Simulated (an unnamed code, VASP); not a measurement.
**Al2GaP2 in VASP and in the unnamed code**

INCAR

```
SYSTEM = Al2GaP2
  ALGO = Normal
  EDIFF = 1E-6
  EDIFFG = -0.01
  ENCUT = 600
  GGA = PE
  IBRION = 2
  ISIF = 3
  ISMEAR = 0
  LASPH = .True.
  LCHARG = .False.
  LREAL = .False.
  LWAVE = .False.
  NELM = 60
  NSW = 100
  PREC = Accurate
  SIGMA = 0.1
```

File KPOINTS:

```
k-points
0
Gamma
  12 12 4
  0 0 0
```

POSCAR

```
Al2GaP2
1.0
    3.3836334735      0.0000000000      0.0000000000
    0.0000000000      3.3836334735      0.0000000000
    0.0000000000      0.0000000000      8.7342366251
Al Ga P
2 1 2
Direct
    0.0000000000      0.0000000000      0.4004671773
    0.5000000000      0.5000000000      0.0622996661
    0.5000000000      0.5000000000      0.5316130445
    0.0000000000      0.0000000000      0.1333160325
    0.5000000000      0.5000000000      0.7921245895
```

Input for the unnamed code:

```yaml
crystal:
  lattice:
    - [3.3836334735, 0.0, 0.0]
    - [0.0, 3.3836334735, 0.0]
    - [0.0, 0.0, 8.7342366251]
  atoms:
    - { symbol: Al, position: [0.0, 0.0, 0.4004671773] }
    - { symbol: Al, position: [0.5, 0.5, 0.0622996661] }
    - { symbol: Ga, position: [0.5, 0.5, 0.5316130445] }
    - { symbol: P, position: [0.0, 0.0, 0.1333160325] }
    - { symbol: P, position: [0.5, 0.5, 0.7921245895] }
basis:
  ecutwfc: 420
kpoints:
  mp_grid: { grid: [12, 12, 4] }
hamiltonian:
  xc: pbe
scf:
  occupations: { method: gaussian, width: 0.1 }
output:
  forces: true
  stress: true
  eigenvalues: true
relax:
  adjacent_minimum: "off"
  f_tol: 0.01
  max_steps: 80
  cell: { stress_tol: 0.05 }
```

Alike in both runs: task relaxation of cell and atoms; functional PBE; k mesh 12 × 12 × 4; occupations gaussian, width 0.1 eV; no spin polarisation.

|  | VASP | unnamed code |
| --- | --- | --- |
| version | VASP 6.6.1 | unnamed code |
| potentials or method | VASP PAW PBE potentials, release 64 (Al, Ga_d, P), cutoff 600 eV | scalar-relativistic, plane waves, PAW |
| valence electrons in the cell | 29 | 29 |

|  | VASP | unnamed code | unnamed code less VASP |
| --- | --- | --- | --- |
| gap on the k mesh at the Fermi level, each at its own relaxed structure (eV) | none | none | - |
| relaxed volume (Å³/atom) | 19.99 | 20.00 | +0.004 |
| relaxed cell length with the largest relative difference (Å) | 3.373 | 3.373 | +0.0006 |

A gap of «none» marks a metal or a gap that the smearing closes.

Noted on VASP's run: too few bands were computed for a metal, which may touch its energy and stress.

How long it took:

|  | VASP | unnamed code |
| --- | --- | --- |
| wall time | not given | 89 s |
| run on | 1 core | 1 thread |
| processor | Intel Xeon 6975P-C (Granite Rapids) | Arm Neoverse V1 |
| launch command | `mpirun -np 1 vasp_std > vasp.out` | `dft run input.yaml --threads 1 --pin off --max-ram 2560MiB --backend cpu --events-out ev --progress --plain --runs-dir out` |

Each time is that of a single run on a shared host, so it is rough. The unnamed code's time covers its whole relaxation, of 5 steps. The unnamed code was a development build.

Refining the calculation:

There is a warning in the output of the VASP run above:

```
Your highest band is occupied at some k-points! Unless you are
performing a calculation for an insulator or semiconductor, without
unoccupied bands, you have included TOO FEW BANDS!! Please increase
the parameter NBANDS in file INCAR to ensure that the highest band
is unoccupied at all k-points. It is always recommended to include
a few unoccupied bands to accelerate the convergence of
molecular-dynamics runs (even for insulators or semiconductors),
since the presence of unoccupied bands improves wavefunction
prediction and helps to suppress 'band-crossings'.
```

With 18 bands the highest one wasn't always empty. A run without an empty band can't tell whether further states should be occupied, and if they should, its results are off.

The run was repeated with this line in the INCAR, and nothing else changed:

```
NBANDS = 26
```

The warning no longer appears.

|  | first run | second run |
| --- | --- | --- |
| relaxed volume per atom (Å³) | 19.99 | 19.99 |
| relaxed length of the first cell vector (Å) | 3.373 | 3.373 |

Here the values hardly move, which could only be known by checking.

Both runs used VASP 6.6.1, the later one in a build with local bug fixes.
